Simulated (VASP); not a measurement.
# NaY (Pm-3m) in VASP: further runs

The runs below take NaY through single point, relaxation of cell and atoms, with PBE.

All numbers are computed with VASP 6.6.1; they aren't measurements. Logs are shortened: lines on timing, memory, paths and dates and some standing lists are left out, and cuts for length are marked.

## 1. The cell of the first run

The structure is cubic, space group Pm-3m (No. 221). Conventional cell: a = 3.524 Å, b = 3.524 Å, c = 3.524 Å, α = 90.00°, β = 90.00°, γ = 90.00°. Na (site symmetry m-3m) has 8 Y at 3.05 Å and 6 Na at 3.52 Å within 4.0 Å. Within 4.0 Å of Y (site symmetry m-3m) lie 8 Na at 3.05 Å and 6 Y at 3.52 Å.

## 2. Single point, PBE

Input file INCAR:

```
PREC = Accurate ; ENCUT = 520
EDIFF = 1E-7 ; ISMEAR = 0
SIGMA = 0.1 ; LREAL = False
LASPH = True ; NELM = 100
ALGO = Normal ; ISIF = 2
LWAVE = False ; LCHARG = True
GGA = PE ; LELF = True
LVHAR = True ; NBANDS = 16
```

Input file KPOINTS:

```
regular mesh
0
Gamma
  6 6 6
```

Input file POSCAR:

```
NaY
1.0
    3.5243576500      0.0000000000      0.0000000000
    0.0000000000      3.5243576500      0.0000000000
    0.0000000000      0.0000000000      3.5243576500
Na Y
1 1
Direct
    0.0000000000      0.0000000000      0.0000000000
    0.5000000000      0.5000000000      0.5000000000
```

Potentials or basis: VASP PAW PBE potentials, release 64 (Na_pv, Y_sv).

Command:

```sh
> cat potpaw_PBE.64/Na_pv/POTCAR potpaw_PBE.64/Y_sv/POTCAR > POTCAR
> mpirun -np 1 vasp_std > vasp.out
```

OUTCAR:

```text
PREC = Accurate
   ENCUT = 520
   EDIFF = 1E-7
   ISMEAR = 0
   LREAL = False
   LASPH = True
   NELM = 100
   ISIF = 2
   GGA = PE

 ion  position               nearest neighbor table
   1  0.000  0.000  0.000-   2 3.05   2 3.05   2 3.05   2 3.05   2 3.05   2 3.05   2 3.05   2 3.05

   2  0.500  0.500  0.500-   1 3.05   1 3.05   1 3.05   1 3.05   1 3.05   1 3.05   1 3.05   1 3.05

  LATTYP: Found a simple cubic cell.
 ALAT       =     3.5243576500

  Lattice vectors:

 A1 = (   3.5243576500,   0.0000000000,   0.0000000000)
 A2 = (   0.0000000000,   3.5243576500,   0.0000000000)
 A3 = (   0.0000000000,   0.0000000000,   3.5243576500)

Analysis of symmetry for initial positions (statically):
=====================================================================
 Subroutine PRICEL returns:
 Original cell was already a primitive cell.

 Routine SETGRP: Setting up the symmetry group for a
 simple cubic supercell.

 Subroutine GETGRP returns: Found 48 space group operations
 (whereof 48 operations were pure point group operations)
 out of a pool of 48 trial point group operations.

The static configuration has the point symmetry O_h .

Analysis of symmetry for dynamics (positions and initial velocities):
=====================================================================
 Subroutine PRICEL returns:
 Original cell was already a primitive cell.

 Routine SETGRP: Setting up the symmetry group for a
 simple cubic supercell.

 Subroutine GETGRP returns: Found 48 space group operations
 (whereof 48 operations were pure point group operations)
 out of a pool of 48 trial point group operations.

The dynamic configuration has the point symmetry O_h .

 Subroutine INISYM returns: Found 48 space group operations
 (whereof 48 operations are pure point group operations),
 and found     1 'primitive' translations

----------------------------------------------------------------------------------------

                                     Primitive cell

  volume of cell :      43.7764

  direct lattice vectors                    reciprocal lattice vectors
     3.524357650  0.000000000  0.000000000     0.283739648  0.000000000  0.000000000
     0.000000000  3.524357650  0.000000000     0.000000000  0.283739648  0.000000000
     0.000000000  0.000000000  3.524357650     0.000000000  0.000000000  0.283739648

  length of vectors
     3.524357650  3.524357650  3.524357650     0.283739648  0.283739648  0.283739648

  position of ions in fractional coordinates (direct lattice)
     0.000000000  0.000000000  0.000000000
     0.500000000  0.500000000  0.500000000

  ion indices of the primitive-cell ions
   primitive index   ion index
                 1           1
                 2           2

----------------------------------------------------------------------------------------

 KPOINTS: regular mesh

Automatic generation of k-mesh.
 Grid dimensions read from file:
 generate k-points for:    6    6    6

 Generating k-lattice:

  Cartesian coordinates                     Fractional coordinates (reciprocal lattice)
     0.047289941  0.000000000  0.000000000     0.166666667  0.000000000  0.000000000
     0.000000000  0.047289941  0.000000000     0.000000000  0.166666667  0.000000000
     0.000000000  0.000000000  0.047289941     0.000000000  0.000000000  0.166666667

  Length of vectors
     0.047289941  0.047289941  0.047289941

  Shift w.r.t. Gamma in fractional coordinates (k-lattice)
     0.000000000  0.000000000  0.000000000

 Subroutine IBZKPT returns following result:
 ===========================================

 Found     20 irreducible k-points:

 Following reciprocal coordinates:
            Coordinates               Weight
  0.000000  0.000000  0.000000      1.000000
  0.166667  0.000000  0.000000      6.000000
  0.333333  0.000000  0.000000      6.000000
  0.500000  0.000000  0.000000      3.000000
  0.166667  0.166667  0.000000     12.000000
  0.333333  0.166667  0.000000     24.000000
[... 12 lines left out ...]
  0.500000  0.500000  0.333333      6.000000
  0.500000  0.500000  0.500000      1.000000
   k-points           NKPTS =     20   k-points in BZ     NKDIM =     20   number of bands    NBANDS=     16
   number of dos      NEDOS =    301   number of ions     NIONS =      2
   total plane-waves  NPLWV =  21952
   dimension x,y,z NGX =    28 NGY =   28 NGZ =   28
   dimension x,y,z NGXF=    56 NGYF=   56 NGZF=   56
   ions per type =               1   1
   NGX,Y,Z   is equivalent  to a cutoff of  13.21, 13.21, 13.21 a.u.
   NGXF,Y,Z  is equivalent  to a cutoff of  26.42, 26.42, 26.42 a.u.
 SYSTEM =  unknown system
   PREC   = accura    normal or accurate (medium, high low for compatibility)
   ISTART =      0    job   : 0-new  1-cont  2-samecut
   ICHARG =      2    charge: 1-file 2-atom 10-const
   ISPIN  =      1    spin polarized calculation?
   LNONCOLLINEAR =      F non collinear calculations
   LSORBIT =      F    spin-orbit coupling
   LASPH  =      T    aspherical Exc in radial PAW
   ENCUT  =  520.0 eV  38.22 Ry    6.18 a.u.   6.55  6.55  6.55*2*pi/ulx,y,z
   NELM   =    100;   NELMIN=  2; NELMDL= -5     # of ELM steps
   EDIFF  = 0.1E-06   stopping-criterion for ELM
   LREAL  =      F    real-space projection
   EDIFFG = 0.1E-05   stopping-criterion for IOM
   NSW    =      0    number of steps for IOM
   IBRION =     -1    ionic relax: 0-MD 1-quasi-New 2-CG
   NFREE  =      0    steps in history (QN), initial steepest desc. (CG)
   ISIF   =      2    stress and relaxation
   ISYM   =      2    0-nonsym 1-usesym 2-fastsym
   POTIM  = 0.5000    time-step for ionic-motion
   TEBEG  =    0.0;   TEEND  =   0.0 temperature during run
   PSTRESS=    0.0 pullay stress
   NELECT =      18.0000    total number of electrons
   NUPDOWN=      -1.0000    fix difference up-down
   EMIN   =  10.00;   EMAX   =-10.00  energy-range for DOS
   EFERMI =   0.00;   METHOD = LEGACY
   ISMEAR =     0;   SIGMA  =   0.10  broadening in eV -4-tet -1-fermi 0-gaus
   EFERMI_NEDOS =   21; number of points for ismear=-14 and -15
   IALGO  =     38    algorithm
   IMIX   =      4    mixing-type and parameters
     AMIX     =   0.40;   BMIX     =  1.00
     AMIX_MAG =   1.60;   BMIX_MAG =  1.00
  volume/ion in A,a.u.               =      21.89       147.71
  Fermi-wavevector in a.u.,A,eV,Ry     =   1.217360  2.300477 20.163363  1.481965
  Thomas-Fermi vector in A             =   2.352683
   LORBIT       =      0    0 simple, 1 ext, 2 COOP (PROOUT), +10 PAW based schemes
   GGA     = PE    functional components
   LHFCALC =     F    Hartree Fock is set to
   AEXX    =    0.0000 exact exchange contribution
   IVDW    =     0    specifies the selected vdW correction
   LEPSILON=     F    determine dielectric tensor
   LRPA    =     F    only Hartree local field effects (RPA)
 non-spin polarized calculation
 Gauss-broadening in eV      SIGMA  =   0.10
  energy-cutoff  :      520.00
  volume of cell :       43.78
 maximum number of plane-waves:      1208
 NGX is ok and might be reduce to    28
   NGX = 13   NGY = 13   NGZ = 13

 number of electron      17.9999981 magnetization

 Free energy of the ion-electron system (eV)
  ---------------------------------------------------
  ext. energy  EPLUGINS =         0.00000000
  ---------------------------------------------------
  free energy    TOTEN  =        -5.99697369 eV

  energy without entropy =       -5.98043644  energy(sigma->0) =       -5.98870507

 E-fermi :   3.6992     XC(G=0):  -9.7758

 val. band max:        3.6487829175   @ k =   0.1667   0.1667   0.0000
 cond. band min:       3.7069106891   @ k =   0.3333   0.1667   0.1667
 fundamental gap:      0.0581277716
 Fermi energy:         3.6991926114

 k-point     1 :       0.0000    0.0000    0.0000
  band No.  band energies     occupation
      1     -38.8093      2.00000
      2     -19.9833      2.00000
      3     -19.9833      2.00000
      4     -19.9833      2.00000
      5     -18.6449      2.00000
      6     -18.6449      2.00000
[... 8 lines left out ...]
     15      11.4083      0.00000
     16      11.4083      0.00000

 k-point     2 :       0.1667    0.0000    0.0000
  band No.  band energies     occupation
      1     -38.8023      2.00000
      2     -19.9887      2.00000
      3     -19.9747      2.00000
      4     -19.9747      2.00000
      5     -18.7514      2.00000
      6     -18.6456      2.00000
[... 8 lines left out ...]
     15      12.2157      0.00000
     16      12.2157      0.00000

 k-point     3 :       0.3333    0.0000    0.0000
  band No.  band energies     occupation
      1     -38.7884      2.00000
      2     -19.9966      2.00000
      3     -19.9575      2.00000
      4     -19.9575      2.00000
      5     -18.9611      2.00000
      6     -18.6470      2.00000
[... 8 lines left out ...]
     15      11.3626      0.00000
     16      13.3166      0.00000

 k-point     4 :       0.5000    0.0000    0.0000
  band No.  band energies     occupation
      1     -38.7814      2.00000
      2     -19.9985      2.00000
      3     -19.9489      2.00000
      4     -19.9489      2.00000
      5     -19.0649      2.00000
      6     -18.6478      2.00000
[... 8 lines left out ...]
     15      10.5475      0.00000
     16      13.7541      0.00000
[... 248 lines left out ...]
 k-point    18 :       0.5000    0.3333    0.3333
  band No.  band energies     occupation
      1     -38.7397      2.00000
      2     -20.0235      2.00000
      3     -20.0137      2.00000
      4     -19.9804      2.00000
      5     -18.9513      2.00000
      6     -18.8886      2.00000
[... 8 lines left out ...]
     15      11.9202      0.00000
     16      12.2374      0.00000

 k-point    19 :       0.5000    0.5000    0.3333
  band No.  band energies     occupation
      1     -38.7329      2.00000
      2     -20.0141      2.00000
      3     -20.0141      2.00000
      4     -19.9792      2.00000
      5     -18.9525      2.00000
      6     -18.9525      2.00000
[... 8 lines left out ...]
     15      10.8689      0.00000
     16      11.1834      0.00000

 k-point    20 :       0.5000    0.5000    0.5000
  band No.  band energies     occupation
      1     -38.7261      2.00000
      2     -19.9910      2.00000
      3     -19.9910      2.00000
      4     -19.9910      2.00000
      5     -18.9664      2.00000
      6     -18.9664      2.00000
[... 8 lines left out ...]
     15       9.6428      0.00000
     16      10.3744      0.00000

------------------------ aborting loop because EDIFF is reached ----------------------------------------

  FORCE on cell =-STRESS in cart. coord.  units (eV):
  Direction    XX          YY          ZZ          XY          YZ          ZX
  --------------------------------------------------------------------------------------
  -------------------------------------------------------------------------------------
  Total        5.0489435      5.0489435      5.0489435      0.0000000      0.0000000     -0.0000000
  in kB      184.7868948    184.7868948    184.7868948      0.0000000      0.0000000     -0.0000000
  external PRESSURE =     184.7868948 kB  Pullay stress =       0.0000000 kB

 VOLUME and BASIS-vectors are now :
 -----------------------------------------------------------------------------
  energy-cutoff  :      520.00
  volume of cell :       43.78
      direct lattice vectors                 reciprocal lattice vectors
     3.524357650  0.000000000  0.000000000     0.283739648  0.000000000  0.000000000
     0.000000000  3.524357650  0.000000000     0.000000000  0.283739648  0.000000000
     0.000000000  0.000000000  3.524357650     0.000000000  0.000000000  0.283739648

 POSITION                                       TOTAL-FORCE (eV/Angst)
 -----------------------------------------------------------------------------------
      0.00000      0.00000      0.00000         0.000000      0.000000      0.000000
      1.76218      1.76218      1.76218         0.000000      0.000000      0.000000
 -----------------------------------------------------------------------------------
    total drift:                               -0.000000      0.000000      0.000000

  FREE ENERGIE OF THE ION-ELECTRON SYSTEM (eV)
  ---------------------------------------------------
  free  energy   TOTEN  =        -5.9969736949 eV

  energy  without entropy=       -5.9804364352  energy(sigma->0) =       -5.98870507
```

Wall time 20 s (1 thread of Intel Xeon Platinum 8375C at 2.90GHz (Ice Lake), shared host); peak memory 0.17 GiB.

What came out:

```yaml
Free_energy: -5.9970 eV
Pressure: 18.5 GPa
Band_gap_on_the_k_mesh: zero (band 9 reaches 4.12 eV, above the bottom of band 10 at 3.05 eV)
```

Levels at points of the mesh, in eV from the Fermi level:
```
           k point  band 6  band 7  band 8  band 9  band 10  band 11  band 12  band 13
(0.00, 0.00, 0.00)  -22.34  -22.34   -4.82   -0.53    -0.53     4.29     4.29     4.29
(0.50, 0.00, 0.00)  -22.35  -22.35   -2.32   -0.79     0.31     2.28     2.28     4.59
(0.50, 0.50, 0.00)  -22.61  -22.31   -1.63   -0.34     1.77     1.77     2.53     2.53
(0.50, 0.50, 0.50)  -22.67  -22.67   -0.65   -0.65    -0.65     4.78     4.78     4.78
```

## 3. Single point, PBE

This run uses another cell than the first one, of 31.82 Å³/atom, 1.454 times its volume.

Input file INCAR:

```
PREC     = Accurate       # precision mode
ENCUT    = 520            # plane-wave cutoff, eV
EDIFF    = 1E-6           # SCF threshold, eV
ISMEAR   = 0              # smearing method
SIGMA    = 0.1            # smearing width, eV
LREAL    = F              # projectors in reciprocal space
LASPH    = T              # aspherical terms in the spheres
NELM     = 100            # most SCF steps
ALGO     = Normal         # electronic algorithm
ISIF     = 2              # what is computed and relaxed
LWAVE    = F              # write WAVECAR
LCHARG   = F              # write CHGCAR
GGA      = PE             # functional
NBANDS   = 16             # bands
```

KPOINTS is that of step 2.

Input file POSCAR:

```
NaY
1.0
    3.9922952552      0.0000000000      0.0000000000
    0.0000000000      3.9922952552      0.0000000000
    0.0000000000      0.0000000000      3.9922952552
Na Y
1 1
Direct
    0.0000000000      0.0000000000      0.0000000000
    0.5000000000      0.5000000000      0.5000000000
```

Potentials or basis: VASP PAW PBE potentials, release 64 (Na_pv, Y_sv).

Command:

```sh
> cat potpaw_PBE.64/Na_pv/POTCAR potpaw_PBE.64/Y_sv/POTCAR > POTCAR
> mpirun -np 1 vasp_std > vasp.out
```

It took 28 s on 1 thread of Intel Xeon Platinum 8375C at 2.90GHz (Ice Lake), shared host; peak memory 0.18 GiB.

It converged, with:

```yaml
Free_energy: -6.8929 eV
Pressure: 0.4 GPa
Band_gap_on_the_k_mesh: zero (band 9 reaches 2.05 eV, above the bottom of band 10 at 1.56 eV)
```

Levels at points of the mesh, in eV from the Fermi level:
```csv
k point,band 7,band 8,band 9,band 10,band 11,band 12
"(0.00, 0.00, 0.00)",-23.43,-4.23,-0.17,-0.17,2.85,2.85
"(0.50, 0.00, 0.00)",-23.44,-2.24,-1.21,0.34,1.60,1.60
"(0.50, 0.50, 0.00)",-23.43,-1.11,-0.47,0.79,0.79,1.83
"(0.50, 0.50, 0.50)",-23.53,-0.36,-0.36,-0.36,3.02,3.02
```

(Part 1 of 2 ends here.)

The «fundamental gap» in VASP's log is the distance between the sampled levels on either side of the Fermi energy, which even a metal has on a finite mesh.
